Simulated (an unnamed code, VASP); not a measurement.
# BP in two plane-wave programs, part 2 of 2

One calculation is typed for both programs; each brings its own data sets and cutoff. How far apart do they land?

VASP 6.6.1 and the unnamed code.

So far: The starting structure; VASP: G0W0 gap, PBE.

## (3) the unnamed code: G0W0 gap, PBE

Level of this step: the unnamed code beside VASP: G0W0 on Kohn-Sham DFT, plane waves, PBE, G0W0 (unnamed code).

The unnamed code runs on its default PAW (the set named soft_2) files.

The same cell, functional and mesh now go to the unnamed code, which takes its cutoff from its data sets.

Input file input.yaml:

```yaml
crystal:
  lattice:
    - [0.0, 2.3135014941, 2.3135014941]
    - [2.3135014941, 0.0, 2.3135014941]
    - [2.3135014941, 2.3135014941, 0.0]
  atoms:
    - { symbol: P, position: [0.75, 0.75, 0.75] }
    - { symbol: B, position: [0.0, 0.0, 0.0] }
hamiltonian:
  xc: pbe
  pseudopotentials: { kind: paw }
kpoints:
  mp_grid: { grid: [6, 6, 6] }
scf:
  occupations: { method: fixed }
gw:
  n_empty_bands: 100
  ecut_chi: 150.0
  qp_bands: [v2, c2]
  qp_kpoints: band_edges
  screening: { model: contour_deformation }
```

Launch:

```
$ dft run input.yaml --threads 4 --pin off --max-ram 9216MiB --backend cpu --events-out ev --progress --plain --runs-dir out
```

Numbers of over 12 decimals in the logs are rounded to 6 here.

The log of the run:

```text
Engine: dft, aarch64-unknown-linux-gnu
Pseudopotentials: kind: paw
Pseudopotential: P, paw, valence charge 5, recommended cutoff 420 eV (normal), P.paw
Pseudopotential: B, paw, valence charge 3, recommended cutoff 420 eV (normal), B.paw
Functional definition: PBE
  parameter kappa = 0.804
  parameter beta = 0.066725
  exchange = pbe_x(kappa = kappa, mu = beta*pi^2/3)
  correlation = pbe_c(beta = beta)
Crystal: 2 atoms, lattice volume = 24.765 Å³
Basis set: ecut = 420 eV, 531 PW (Γ)
Bands: 8, of which v1, the nominal top of the filled ones, is band 4 counted from 1 (3 counted from 0)
Symmetry: 24 space group operations
Space group: F-43m (ITA 216), of the structure as read, at distance tolerance 2.9e-5 Å
k-points: 16 of 216 (time reversal used)
Non-local potential: P, projectors of the file, l = 0: 2, l = 1: 2, l = 2: 2
Non-local potential: B, projectors of the file, l = 0: 2, l = 1: 2, l = 2: 1
PAW form: soft (Blöchl's): semilocal exchange-correlation on the pseudo side does not see the compensation charge
PAW one-centre angular grid: P, 110 points (default); XC on 64 Gauss nodes
PAW one-centre angular grid: B, 110 points (default); XC on 64 Gauss nodes
Initial density: superposition of atomic densities (neutral atoms: chi_scale 0, normalization atom), corrected by the library's trained network
Initial wavefunctions: pseudopotential atomic-orbital guess
Functional: x = pbe(κ = 0.804, μ = 0.219515), c = pbe(β = 0.066725)
SCF iter   1: F=—  HF=-912.400499 eV  |F-HF|=—  |Δ(HF+E_count)|=         —  Δρ=1.34e-3  dr2=4.36e-4  ethr=1.77e-3  ⟨swp⟩=5.3  Hψ=939  notcnv=0  defer=29
preconditioner: auto → none  [insulator: Δε(μ)=1.440 eV  Ē_g=12.371 eV  n_scr=0 (ndim 8)  ℏωp=21.1 eV  f_vac=0.000  ε∞_Penn≈3.9]
SCF iter   2: F=—  HF=-912.400584 eV  |F-HF|=—  |Δ(HF+E_count)|=   8.49e-5  Δρ=8.82e-4  dr2=2.10e-4  ethr=5.45e-6  ⟨swp⟩=2.5  Hψ=349  notcnv=0  defer=29
SCF iter   3: F=—  HF=-912.400533 eV  |F-HF|=—  |Δ(HF+E_count)|=   5.15e-5  Δρ=4.12e-4  dr2=2.26e-5  ethr=2.62e-6  ⟨swp⟩=1.9  Hψ=173  notcnv=0  defer=25
SCF iter   4: F=—  HF=-912.400555 eV  |F-HF|=—  |Δ(HF+E_count)|=   2.21e-5  Δρ=2.24e-4  dr2=1.72e-5  ethr=2.83e-7  ⟨swp⟩=2.0  Hψ=192  notcnv=0  defer=24
SCF iter   5: F=—  HF=-912.400551 eV  |F-HF|=—  |Δ(HF+E_count)|=   3.84e-6  Δρ=1.23e-4  dr2=5.09e-6  ethr=2.15e-7  ⟨swp⟩=1.0  Hψ=128  notcnv=0  defer=23
SCF iter   6: F=—  HF=-912.400550 eV  |F-HF|=—  |Δ(HF+E_count)|=   1.34e-6  Δρ=5.15e-5  dr2=8.94e-7  ethr=6.36e-8  ⟨swp⟩=1.2  Hψ=136  notcnv=0  defer=23
SCF iter   7: F=-912.400549 eV  HF=-912.400549 eV  |F-HF|=4.26e-8  |Δ(HF+E_count)|=   2.53e-7  Δρ=1.31e-5  dr2=5.77e-8  ethr=1.25e-9  ⟨swp⟩=5.7  Hψ=736  notcnv=0
SCF 1 converged in 7 iterations: F = -912.400549 eV  dr2 = 5.77e-8
  greatest PAW one-centre occupation: 0.771 electrons in one spin orbital (limit 2), on the P atom at site 0 (counted from 0), in its partial waves of l = 0
NSCF: frozen V_eff on 16 k-points
G₀W₀ screening: q 1/16
G₀W₀ screening: q 2/16 (q-point 6)
G₀W₀ screening: q 3/16 (q-point 7)
G₀W₀ screening: q 4/16 (q-point 8)
G₀W₀ screening: q 5/16 (q-point 11)
G₀W₀ screening: q 6/16 (q-point 14)
G₀W₀ screening: q 7/16 (q-point 15)
G₀W₀ screening: q 8/16 (q-point 9)
G₀W₀ screening: q 9/16 (q-point 12)
G₀W₀ screening: q 10/16 (q-point 16)
G₀W₀ screening: q 11/16 (q-point 2)
G₀W₀ screening: q 12/16 (q-point 3)
G₀W₀ screening: q 13/16 (q-point 5)
G₀W₀ screening: q 14/16 (q-point 10)
G₀W₀ screening: q 15/16 (q-point 4)
G₀W₀ screening: q 16/16 (q-point 13)
G₀W₀ self-energy: k 1/7
G₀W₀ self-energy: k 2/7
G₀W₀ self-energy: k 3/7
G₀W₀ self-energy: k 4/7
G₀W₀ self-energy: k 5/7
G₀W₀ self-energy: k 6/7
G₀W₀ self-energy: k 7/7
NSCF: frozen V_eff on 1 k-points
NSCF: frozen V_eff on 1 k-points
SCF converged after 7 iterations
Free energy (F): -912.400549 eV
Harris-Foulkes:  -912.400549 eV  (|F-HF|=4.26e-8)
Internal energy: -912.400549 eV  (E = F + TS)
E sigma→0 (E₀):  -912.400549 eV
Fermi energy:    8.490438 eV
--- Per-component energies (eV) ---
  E_band       = 17.788650
  E_kinetic    = 118.975173
  E_local      = -72.140692  (includes V_loc(G=0)·N_el)
  E_nonlocal   = 44.657001
  E_hartree    = 17.840866
  E_xc         = -93.912036
  E_vxc        = -99.296801  (∫ρ·V_xc dr)
  E_paw        = -647.820931  (= ΣΔE_a)
  E_vpaw       = -10.088041  (= ΣTr[D̂ρ^β])
  E_aug_tail   = -0.000000  (compensation charges beyond the density's cutoff)
  E_ewald      = -279.999929
  E_smearing   = -0.000000  (= −TS)
  E_closure    = 0.000000  (closes the sum)
  Σ components = -912.400549   (vs F -912.400549, Δ=0.00e0)
--- Band table (eV; the first three rows and the last of 16) ---
  k-point 0: bands = ["-6.4574", "8.4904", "8.4904", "8.4904", "11.8123", "11.8123", "11.8123", "14.9928"]
  k-point 1: bands = ["-5.9839", "5.7497", "7.8589", "7.8589", "12.2926", "12.6738", "12.6738", "16.4393"]
  k-point 2: bands = ["-4.6444", "2.0199", "7.0866", "7.0866", "12.0674", "13.2599", "13.2599", "18.2423"]
  k-point 15: bands = ["-1.7385", "0.5283", "3.4888", "3.6193", "12.3238", "12.8394", "17.2388", "17.8442"]
--- G₀W₀: contour deformation, 7 samples at zero and on the imaginary axis and 1 off it, 216 q-points, 100 empty bands' worth ---
  eigenvalues of the whole cell's RPA ε∞ on this k-mesh (on a slab, of 1 + 4πα/V) = 9.7982, 9.7982, 9.7982; static W/v taken at q = 0 is 0.102059
  bands read: the sum over 104 bands ends inside a degenerate multiplet in 1 slot, whose members it reads at an even weight; the widest, k=0: bands 104 to 106 (counted from 1) at 1/3 each
  gw.qp_kpoints: band_edges: 7 of 16 stored k-points solved, in 1 pass; an edge of the gap read off the rows below is read off those points alone
    valence top: of the k-points left out ik 8 came nearest to being solved in a further pass, in band 4 (counted from 1, as in the quasiparticle table): it holds the edge there only if its correction is more favourable than any solved in that band by at least 0.809 eV; those differ by 0.164 eV
    conduction bottom: of the k-points left out ik 10 came nearest to being solved in a further pass, in band 5 (counted from 1, as in the quasiparticle table): it holds the edge there only if its correction is more favourable than any solved in that band by at least 0.539 eV; those differ by 0.244 eV
    ik  band        ε_KS         Σx   Σc(E_QP)       V_xc       Z   E_QP_lin       E_QP  E_QP is
     0     3      8.4904   -16.2387     1.0716   -14.6329  0.7862     7.9545     7.9563  root
     0     4      8.4904   -16.2387     1.0716   -14.6329  0.7862     7.9545     7.9563  root
     0     5     11.8123    -8.4178    -4.5491   -13.3357  0.7850    12.1822    12.1811  root
     0     6     11.8123    -8.4178    -4.5491   -13.3357  0.7850    12.1822    12.1811  root
     1     3      7.8589   -16.2365     1.2501   -14.4368  0.7834     7.3072     7.3093  root
     1     4      7.8589   -16.2365     1.2501   -14.4368  0.7834     7.3072     7.3093  root
     1     5     12.2926    -8.6421    -4.7252   -13.6913  0.7828    12.6177    12.6167  root
     1     6     12.6738    -8.2693    -4.8367   -13.4943  0.7791    13.0637    13.0622  root
     2     3      7.0866   -16.5765     1.6175   -14.3609  0.7784     6.4857     6.4885  root
     2     4      7.0866   -16.5765     1.6175   -14.3609  0.7784     6.4857     6.4885  root
     2     5     12.0674    -8.8692    -4.7715   -13.9264  0.7838    12.3538    12.3531  root
     2     6     13.2599    -7.4308    -5.0823   -12.9040  0.7779    13.6524    13.6507  root
     3     3      6.8065   -16.7445     1.7634   -14.3629  0.7765     6.1850     6.1884  root
     3     4      6.8065   -16.7445     1.7634   -14.3629  0.7765     6.1850     6.1884  root
     3     5     11.9272    -8.9655    -4.7607   -14.0007  0.7844    12.2024    12.2017  root
     3     6     13.1590    -7.0658    -5.0417   -12.4804  0.7814    13.5334    13.5319  root
     4     3      6.8577   -16.2117     1.5830   -14.0408  0.7781     6.2669     6.2698  root
     4     4      6.8577   -16.2117     1.5830   -14.0408  0.7781     6.2669     6.2698  root
     4     5     10.9162    -7.9947    -4.3254   -12.6001  0.7921    11.1968    11.1962  root
     4     6     14.1308    -8.2315    -5.3037   -13.9517  0.7656    14.5495    14.5473  root
     9     3      5.1825   -16.7609     2.3396   -13.7468  0.7633     4.5025     4.5080  root
     9     4      5.1825   -16.7609     2.3396   -13.7468  0.7633     4.5025     4.5080  root
     9     5      9.9308    -7.6274    -4.1323   -11.9305  0.7983    10.1019    10.1017  root
     9     6     11.8387    -6.3421    -4.6928   -11.2196  0.7971    12.0237    12.0234  root
    12     3      4.5861   -16.9723     2.6073   -13.6668  0.7570     3.8812     3.8879  root
    12     4      4.5861   -16.9723     2.6073   -13.6668  0.7570     3.8812     3.8879  root
    12     5      9.9345    -7.1272    -4.2228   -11.4750  0.7989    10.0596    10.0594  root
    12     6     10.2052    -7.0129    -4.2562   -11.4235  0.8041    10.3597    10.3595  root
```

The job ended after 10 s (4 threads of Arm Neoverse V1, shared host; peak memory 0.36 GiB; 32 s of CPU time).

Reading the cycles: dr2 is the Hartree energy of the density residual (eV), the measure of convergence; HF is the Harris–Foulkes estimate of the energy, which meets the free energy F at convergence.

## (4) Differences

Known differences besides the potentials themselves: the two programs' PAW sets differ in cores and partial waves; the cutoff is 420 eV in the unnamed code and 340 eV in VASP; VASP leaves aspherical gradient terms in its spheres out (LASPH is not set), the unnamed code keeps them; the unnamed code integrates over frequency by contour deformation, VASP on a grid of NOMEGA points. Total energies have different zeros and are not compared.

Compared:

```tsv
quantity	unnamed code	VASP	difference
G0W0 gap on the mesh (eV)	2.11	2.10	0.00
PBE gap under it (eV)	1.44	1.44	0.00
```

## (5) Outcome

```
difference in G0W0 gap on the mesh (G0W0 gap, PBE) : 0.0018 eV
```

**Reading.** The difference in G0W0 gap on the mesh is 0.0018 eV (G0W0 gap, PBE), within the 0.15 eV picked in this series as the mark of a large difference. Such differences can come from data sets, numerical settings and the points named under the comparisons, not from the functional's error against experiment.

[Lines on the potential files, build, host, timing and source positions are cut from VASP's logs without a mark.]

[Logs are printed without paths, hosts, clocks, repeated set-up lines and the standing remarks that a program may print on its own settings, such as how far it seeks lower states.]

[Hosts, paths, dates, database ids (printed as entryN), source tags and the programs' standing remarks are cut or masked in the printed files.]
